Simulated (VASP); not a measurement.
# A VASP study of C (Graphite) (PBE + D3(BJ)): structure first, properties next, part 5 of 7

What structure and properties does PBE + D3(BJ) give C (Graphite), and how near are they to the measured ones? Left out of this account: 1 further run (dielectric: a response that the mesh can't converge at so small a gap). The start is a cell from a database of measured crystal structures.

VASP 6.6.1, plane waves and PAW; the level of theory is named at each step.

So far. Step 7 (Zone-centre phonons (PBE + D3(BJ))): The three acoustic modes come out at zero, and all others are real. By the characters of their eigenvectors the optical modes sort into (cm⁻¹) Raman active: E2g 38, E2g 1564; infrared active: A2u 870, E1u 1571; silent: Bg 126, Bg 866. B labels carry no number here, since it depends on the setting of the axes. With a centre of inversion no mode is active in both. The relaxed cell has a = 2.466, c = 6.716 Å (conventional setting).

### 9. Independent-particle dielectric function (PBE + D3(BJ))

Level of this step: PBE with D3(BJ); plane waves and PAW (C) (VASP).

LOPTICS sums transitions from filled to empty bands. The mesh is finer than in the run before. NBANDS is raised for it.

INCAR

```
SYSTEM = C
PREC = Accurate
ENCUT = 520
EDIFF = 1E-06
NELM = 100
ISMEAR = 0
SIGMA = 0.05
LREAL = .FALSE.
ALGO = Normal
GGA = PE
IVDW = 12
NBANDS = 40
LORBIT = 11
LWAVE = .FALSE.
LCHARG = .FALSE.
KPAR = 4
LOPTICS = .TRUE.
NEDOS = 1500
CSHIFT = 0.1
```

POSCAR

```
C
1.0
    2.4664392422      0.0000000000      0.0000000000
   -1.2332196211      2.1359990406      0.0000000000
    0.0000000000      0.0000000000      6.7160976991
C
4
Direct
    0.0000000000      0.0000000000      0.2500000000
    0.0000000000      0.0000000000      0.7500000000
    0.3333333333      0.6666666667      0.2500000000
    0.6666666667      0.3333333333      0.7500000000
```

KPOINTS

```
Automatic mesh
0
Gamma
15 15 5
0 0 0
```

PAW data sets: C (PBE family, release 64).

Started as:

```
$ mpirun -np 4 vasp_std
```

Output:

```text
[... set-up lines as in an earlier step ...]
 entering main loop
       N       E                     dE             d eps       ncg     rms          rms(c)
DAV:   1     0.366325401948E+02    0.36633E+02   -0.61882E+03  6496   0.369E+02
DAV:   2    -0.374419182045E+02   -0.74074E+02   -0.69915E+02  8120   0.117E+02
DAV:   3    -0.391895088496E+02   -0.17476E+01   -0.17276E+01  7944   0.143E+01
DAV:   4    -0.391939442826E+02   -0.44354E-02   -0.44351E-02  7456   0.809E-01
DAV:   5    -0.391939551253E+02   -0.10843E-04   -0.10842E-04  7992   0.391E-02    0.891E+00
DAV:   6    -0.373969729023E+02    0.17970E+01   -0.23815E-01  7432   0.277E+00    0.519E+00
DAV:   7    -0.368325631309E+02    0.56441E+00   -0.51408E-01  7696   0.330E+00    0.150E+00
DAV:   8    -0.368400580157E+02   -0.74949E-02   -0.40014E-02  7184   0.701E-01    0.483E-01
DAV:   9    -0.368372301527E+02    0.28279E-02   -0.77593E-04  7552   0.180E-01    0.722E-02
DAV:  10    -0.368374223644E+02   -0.19221E-03   -0.29715E-04  7592   0.556E-02    0.783E-02
DAV:  11    -0.368374254942E+02   -0.31298E-05   -0.10305E-05  7784   0.142E-02    0.134E-02
DAV:  12    -0.368374257027E+02   -0.20851E-06   -0.13911E-06  7768   0.392E-03
   1 F= -.37461999E+02 E0= -.37461761E+02  d E =-.475173E-03
 optical routines
 imaginary and real dielectric function
 recalculating local potential from charge density
 direction            1
 direction            2
 direction            3
```

It took 12 s on 4 MPI ranks of AMD EPYC 9R45, shared host; peak memory 0.89 GiB; 44 s of CPU time.

Parts of OUTCAR (step 9):

```text
   k-points           NKPTS =     81   k-points in BZ     NKDIM =     81   number of bands    NBANDS=     40

   NELECT =      16.0000    total number of electrons

 E-fermi :   4.6456

 k-point     1 :       0.0000    0.0000    0.0000
  band No.  band energies     occupation
    ...
      4      -1.8879      2.00000
      5       1.6494      2.00000
      6       1.6494      2.00000
      7       1.6677      2.00000
      8       1.6677      2.00000
      9       8.9443      0.00000
     10      12.9762      0.00000
     11      12.9762      0.00000
     12      13.0277      0.00000
     13      13.0277      0.00000
    ...

 Edisp (eV)   -0.62457

  Total       0.01761     0.01761     0.00142    -0.00000     0.00000     0.00000
  in kB       0.79726     0.79726     0.06440    -0.00000     0.00000     0.00000
  external pressure =        0.55 kB  Pullay stress =        0.00 kB

 POSITION                                       TOTAL-FORCE (eV/Angst)
 -----------------------------------------------------------------------------------
      0.00000      0.00000      1.67902         0.000000     -0.000000     -0.000000
      0.00000      0.00000      5.03707        -0.000000      0.000000     -0.000000
     -0.00000      1.42400      1.67902         0.000000     -0.000000      0.000000
      1.23322      0.71200      5.03707        -0.000000      0.000000      0.000000
 -----------------------------------------------------------------------------------
    total drift:                                0.000000     -0.000000      0.000000

  FREE ENERGIE OF THE ION-ELECTRON SYSTEM (eV)
  ---------------------------------------------------
  free  energy   TOTEN  =       -37.4619988280 eV

  energy  without entropy=      -37.4615236548  energy(sigma->0) =      -37.46176124

 plasma frequency squared (from intraband transitions) (eV^2)
  --------------------------------------------------------------------------------------
       0.616       0.000       0.000
       0.000       0.616       0.000
       0.000       0.000       0.012

[... 9 parts as in an earlier step ...]

[... 7 further parts left out ...]
```

These are independent-particle spectra without excitons or local fields, and fine structure depends on the mesh and on CSHIFT. The intraband (Drude) part is not in this spectrum.

This step gave:

```
bands                   : 40
irreducible k-points    : 81
energy at zero smearing : -37.46 eV
pressure                : 0.05530 GPa
```

The imaginary dielectric function has structure finer than the step of the table below, so its rows give means over 0.5 eV, whole bins alone (the curve runs from 0 to 25.0 eV). Peaks (eV: height): xx 0.22: 213; zz 11.58: 12.2, 13.37: 8.44.

Imaginary dielectric function against photon energy; means over each step:

| photon energy (eV) | xx | zz |
| --- | --- | --- |
| 0.5 | 69.7 | 0.00961 |
| 1.0 | 8.21 | 0.0304 |
| 1.5 | 12.5 | 0.211 |
| 2.0 | 7.97 | 0.652 |
| 2.5 | 8.00 | 0.571 |
| 3.0 | 9.42 | 0.414 |
| 3.5 | 8.99 | 0.835 |
| 4.0 | 14.6 | 0.822 |
| 4.5 | 7.76 | 0.478 |
| 5.0 | 3.92 | 0.282 |
| 5.5 | 2.70 | 0.190 |
| 6.0 | 1.37 | 0.131 |
| 6.5 | 1.18 | 0.109 |
| 7.0 | 0.828 | 0.0952 |
| 7.5 | 0.556 | 0.0849 |
| 8.0 | 0.440 | 0.0764 |
| 8.5 | 0.337 | 0.110 |
| 9.0 | 0.283 | 0.139 |
| 9.5 | 0.247 | 0.206 |
| 10.0 | 0.289 | 0.382 |
| 10.5 | 0.397 | 1.13 |
| 11.0 | 0.772 | 5.22 |
| 11.5 | 2.87 | 8.77 |
| 12.0 | 4.55 | 6.88 |
| 12.5 | 4.21 | 3.43 |
| 13.0 | 6.53 | 4.85 |
| 13.5 | 7.63 | 6.93 |
| 14.0 | 7.93 | 5.71 |
| 14.5 | 7.89 | 4.73 |
| 15.0 | 3.19 | 2.78 |
| 15.5 | 2.03 | 2.09 |
| 16.0 | 4.04 | 0.934 |
| 16.5 | 4.67 | 0.477 |
| 17.0 | 2.42 | 0.461 |
| 17.5 | 1.77 | 0.497 |
| 18.0 | 1.28 | 0.419 |
| 18.5 | 1.13 | 0.270 |
| 19.0 | 1.42 | 0.398 |
| 19.5 | 2.45 | 0.436 |
| 20.0 | 1.45 | 0.550 |
| 20.5 | 0.694 | 0.766 |
| 21.0 | 0.484 | 0.732 |
| 21.5 | 0.491 | 0.820 |
| 22.0 | 0.854 | 0.702 |
| 22.5 | 0.962 | 0.675 |
| 23.0 | 0.999 | 0.600 |
| 23.5 | 0.603 | 0.578 |
| 24.0 | 0.387 | 0.711 |
| 24.5 | 0.443 | 0.714 |

Table of real dielectric function by photon energy:

| photon energy (eV) | xx | zz |
| --- | --- | --- |
| 0 | 227 | 3.25 |
| 1 | -3.59 | 3.35 |
| 2 | 0.737 | 3.42 |
| 3 | 2.82 | 3.00 |
| 4 | -0.190 | 2.87 |
| 5 | -2.73 | 2.60 |
| 6 | -1.06 | 2.96 |
| 7 | 0.230 | 3.26 |
| 8 | 1.34 | 3.68 |
| 9 | 2.31 | 4.36 |
| 10 | 3.33 | 5.78 |
| 11 | 5.41 | 7.18 |
| 12 | 5.97 | -0.482 |
| 13 | 5.97 | 3.42 |
| 14 | -0.0905 | -0.553 |
| 15 | -2.89 | -2.94 |
| 16 | 0.169 | -1.86 |
| 17 | -2.77 | -0.480 |
| 18 | -1.43 | -0.109 |
| 19 | 0.280 | 0.497 |
| 20 | -1.62 | 0.882 |
| 21 | -0.727 | 0.738 |
| 22 | -0.0455 | 0.834 |
| 23 | -0.542 | 0.581 |
| 24 | -0.277 | 0.824 |

### 10. Core levels (PBE + D3(BJ))

ICORELEVEL = 1 prints the core eigenvalues in the potential of the ground state.

Edit INCAR of step 9 so:

```diff
@@ -11,3 +11,3 @@
 IVDW = 12
-NBANDS = 40
+NBANDS = 14
 LORBIT = 11
@@ -16,4 +16,2 @@
 KPAR = 4
-LOPTICS = .TRUE.
-NEDOS = 1500
-CSHIFT = 0.1
+ICORELEVEL = 1
```

POSCAR is that of step 9.

KPOINTS

```
Automatic mesh
0
Gamma
10 10 4
0 0 0
```

Started as:

```
$ mpirun -np 4 vasp_std
```

Output:

```text
[... set-up lines as in an earlier step ...]
 entering main loop
       N       E                     dE             d eps       ncg     rms          rms(c)
DAV:   1     0.362677843178E+02    0.36268E+02   -0.81347E+03  1176   0.105E+03
DAV:   2    -0.361967268445E+02   -0.72465E+02   -0.66703E+02  1640   0.207E+02
DAV:   3    -0.391722970336E+02   -0.29756E+01   -0.29594E+01  1506   0.397E+01
DAV:   4    -0.392029981047E+02   -0.30701E-01   -0.30685E-01  1482   0.475E+00
DAV:   5    -0.392036319664E+02   -0.63386E-03   -0.63370E-03  1502   0.655E-01    0.891E+00
DAV:   6    -0.374081291658E+02    0.17955E+01   -0.14467E+00  1350   0.792E+00    0.520E+00
DAV:   7    -0.368382488621E+02    0.56988E+00   -0.16993E+00  1344   0.874E+00    0.147E+00
DAV:   8    -0.368465410657E+02   -0.82922E-02   -0.69415E-02  1398   0.169E+00    0.287E-01
DAV:   9    -0.368457606561E+02    0.78041E-03   -0.19311E-03  1500   0.323E-01    0.852E-02
DAV:  10    -0.368459515393E+02   -0.19088E-03   -0.39986E-04  1344   0.144E-01    0.516E-02
DAV:  11    -0.368459544410E+02   -0.29017E-05   -0.19608E-05  1470   0.340E-02    0.308E-03
DAV:  12    -0.368459549712E+02   -0.53016E-06   -0.10002E-06  1234   0.762E-03
   1 F= -.37470528E+02 E0= -.37470528E+02  d E =-.109302E-13
```

The job ended after 3 s (4 MPI ranks; peak memory 0.51 GiB).

From OUTCAR (step 10):

```text
   NELECT =      16.0000    total number of electrons

 the core state eigenenergies are
   1-  1s   -261.2692
   2-  1s   -261.2692
   3-  1s   -261.2318
   4-  1s   -261.2318

 E-fermi :   4.3791

 k-point     1 :       0.0000    0.0000    0.0000
  band No.  band energies     occupation
    ...
      4      -1.8871      2.00000
      5       1.6510      2.00000
      6       1.6510      2.00000
      7       1.6693      2.00000
      8       1.6693      2.00000
      9       8.9453      0.00000
     10      12.9775      0.00000
     11      12.9775      0.00000
     12      13.0291      0.00000
     13      13.0291      0.00000
    ...

 Edisp (eV)   -0.62457

  Total      -0.00872    -0.00872     0.04168     0.00000     0.00000     0.00000
  in kB      -0.39504    -0.39504     1.88720     0.00000     0.00000     0.00000
  external pressure =        0.37 kB  Pullay stress =        0.00 kB

 POSITION                                       TOTAL-FORCE (eV/Angst)
 -----------------------------------------------------------------------------------
      0.00000      0.00000      1.67902         0.000000     -0.000000      0.000000
      0.00000      0.00000      5.03707        -0.000000      0.000000     -0.000000
     -0.00000      1.42400      1.67902         0.000000     -0.000000     -0.000000
      1.23322      0.71200      5.03707        -0.000000      0.000000      0.000000
 -----------------------------------------------------------------------------------
    total drift:                                0.000000     -0.000000      0.000000

  FREE ENERGIE OF THE ION-ELECTRON SYSTEM (eV)
  ---------------------------------------------------
  free  energy   TOTEN  =       -37.4705280965 eV

  energy  without entropy=      -37.4705280965  energy(sigma->0) =      -37.47052810

[... 10 parts as in an earlier step ...]

[... 6 further parts left out ...]
```

These are scalar-relativistic Kohn-Sham levels of the ground state, with no core hole, so they are not binding energies.

This step gave:

```
bands                : 14
irreducible k-points : 42
free energy (TOTEN)  : -37.47 eV
Fermi energy         : 4.379 eV
pressure             : 0.03657 GPa
```

Kohn-Sham core levels. Core levels, by row:

| atom | shell | level below the valence-band top (eV) |
| --- | --- | --- |
| C1 | 1s | 265.4 |
| C2 | 1s | 265.4 |
| C3 | 1s | 265.4 |
| C4 | 1s | 265.4 |

Atoms of one element give levels within 0.1 eV of each other.

### 11. Starting orbitals for the hybrid

This step: PBE; plane waves and PAW (C) (VASP 6.6.1).

A hybrid converges badly from random orbitals, so a cheap semilocal run writes a WAVECAR on the same mesh first.

INCAR

```
SYSTEM = C
PREC = Accurate
ENCUT = 520
EDIFF = 1E-05
NELM = 100
ISMEAR = 0
SIGMA = 0.05
LREAL = .FALSE.
ALGO = Normal
GGA = PE
NBANDS = 14
LORBIT = 11
LWAVE = .TRUE.
LCHARG = .FALSE.
KPAR = 4
```

POSCAR is that of step 10.

KPOINTS

```
Automatic mesh
0
Gamma
6 6 2
0 0 0
```

Started as:

```
$ mpirun -np 4 vasp_std
```

Output:

```text
[... set-up lines as in an earlier step ...]
 entering main loop
       N       E                     dE             d eps       ncg     rms          rms(c)
DAV:   1     0.394874783788E+02    0.39487E+02   -0.81105E+03   392   0.104E+03
DAV:   2    -0.359465342764E+02   -0.75434E+02   -0.69117E+02   518   0.212E+02
DAV:   3    -0.390765574144E+02   -0.31300E+01   -0.31133E+01   530   0.413E+01
DAV:   4    -0.391110550865E+02   -0.34498E-01   -0.34488E-01   470   0.502E+00
DAV:   5    -0.391117976327E+02   -0.74255E-03   -0.74186E-03   518   0.681E-01    0.891E+00
DAV:   6    -0.373171964284E+02    0.17946E+01   -0.13964E+00   464   0.796E+00    0.520E+00
DAV:   7    -0.367484769523E+02    0.56872E+00   -0.16625E+00   422   0.876E+00    0.148E+00
DAV:   8    -0.367565878435E+02   -0.81109E-02   -0.62221E-02   470   0.167E+00    0.356E-01
DAV:   9    -0.367552020010E+02    0.13858E-02   -0.20702E-03   512   0.344E-01    0.161E-01
DAV:  10    -0.367550770151E+02    0.12499E-03   -0.34891E-04   452   0.135E-01    0.583E-02
DAV:  11    -0.367552301163E+02   -0.15310E-03   -0.16669E-04   434   0.951E-02    0.142E-02
DAV:  12    -0.367552292463E+02    0.87005E-06   -0.30708E-06   358   0.142E-02
   1 F= -.36755229E+02 E0= -.36753041E+02  d E =-.437739E-02
 writing wavefunctions
```

Run time: 1.8 s. Hardware: 4 MPI ranks; peak memory 0.42 GiB; 4.8 s of CPU time.

OUTCAR, selected parts (step 11):

```text
   k-points           NKPTS =     14   k-points in BZ     NKDIM =     14   number of bands    NBANDS=     14

   NELECT =      16.0000    total number of electrons

 E-fermi :   4.6438

 k-point     1 :       0.0000    0.0000    0.0000
  band No.  band energies     occupation
    ...
      4      -1.8881      2.00000
      5       1.6489      2.00000
      6       1.6489      2.00000
      7       1.6673      2.00000
      8       1.6673      2.00000
      9       8.9432      0.00000
     10      12.9755      0.00000
     11      12.9755      0.00000
     12      13.0270      0.00000
     13      13.0270      0.00000
    ...

  Total        0.2353055      0.2353055      0.6760211      0.0000000      0.0000000      0.0000000
  in kB       10.6550164     10.6550164     30.6113425      0.0000000      0.0000000      0.0000000
  external PRESSURE =      17.3071251 kB  Pullay stress =       0.0000000 kB

 POSITION                                       TOTAL-FORCE (eV/Angst)
 -----------------------------------------------------------------------------------
      0.00000      0.00000      1.67902        -0.000000      0.000000     -0.000000
      0.00000      0.00000      5.03707         0.000000     -0.000000     -0.000000
     -0.00000      1.42400      1.67902        -0.000000     -0.000000     -0.000000
      1.23322      0.71200      5.03707         0.000000      0.000000      0.000000
 -----------------------------------------------------------------------------------
    total drift:                                0.000000     -0.000000      0.000000

  FREE ENERGIE OF THE ION-ELECTRON SYSTEM (eV)
  ---------------------------------------------------
  free  energy   TOTEN  =       -36.7552292463 eV

  energy  without entropy=      -36.7508518545  energy(sigma->0) =      -36.75304055

[... 7 parts as in an earlier step ...]

[... 9 further parts left out ...]
```

The k-mesh is coarse for a metal.

This step gave:

- irreducible k-points: 14
- free energy (TOTEN): -36.76 eV
- energy at zero smearing: -36.75 eV
- Fermi energy: 4.644 eV
- pressure: 1.731 GPa

The run ends at a pressure of 1.73 GPa.

### Correction: core levels counted from a mesh that misses the valence top

The core levels of the core-level run in step 10 are counted from the highest filled level on its 10×10×4 mesh. That is the valence-band top only if the mesh holds the point where the top lies. Such points often lie at halves or thirds of the zone, which this mesh doesn't all hold.

Below, "first run" is the core-level run in step 10. The reruns take meshes that are multiples of six, which hold both.

The rerun's KPOINTS:

```
Automatic mesh
0
Gamma
18 18 6
0 0 0
```

Started by `mpirun -np 4 vasp_std`, the last run ends with:

```text
DAV:  10    -0.368387617523E+02   -0.17887E-03   -0.37905E-04  4846   0.140E-01    0.469E-02
DAV:  11    -0.368387732027E+02   -0.11450E-04   -0.22767E-05  5152   0.372E-02    0.318E-03
DAV:  12    -0.368387735734E+02   -0.37072E-06   -0.10178E-06  4562   0.766E-03
   1 F= -.37463347E+02 E0= -.37463153E+02  d E =-.387822E-03
```

The runs side by side:

| run | k mesh | gap on the mesh (eV) | depth of the 1s level of C4 (eV) | wall time |
| --- | --- | --- | --- | --- |
| first run | 10×10×4 | 1.228 | 265.36 | 3 s on 4 ranks |
| the same again | 10×10×4 | 1.228 | 265.36 | 2.9 s on 4 ranks |
| test | 12×12×6 | none | 265.88 | 5.4 s on 4 ranks |
| rerun | 18×18×6 | none | 265.88 | 13 s on 4 ranks |

The last two rows agree within 0.01 eV, so the tabulated values have converged to about that. The first run was on 4 MPI ranks of AMD EPYC 9R45 (Zen 5), shared host. The later ones used another build of VASP 6.6.1, on AMD EPYC (Zen 3 and Zen 4) in virtual machines on shared hosts, so their times compare only roughly.

The depth of the 1s level of C4 goes from 265.36 to 265.88 eV. The depths tabulated above are all too small by about 0.52 eV, since they share the same zero, while their spacings hardly change. With no gap, the zero is the Fermi level.

(Continued in part 6 of 7.)

[Lines on the potential files, build, host, timing and source positions are cut from VASP's logs without a mark.]

[Logs are printed without paths, hosts, clocks, repeated set-up lines and the standing remarks that a program may print on its own settings, such as how far it seeks lower states.]

[Hosts, paths, dates, database ids (printed as entryN), source tags and the programs' standing remarks are cut or masked in the printed files.]

[A measured line is paired with the nearest computed mode of its activity, which favours agreement.]

[In band tables of VASP the shares of atoms and orbitals are scaled to a sum of 1 inside the atoms' spheres.]
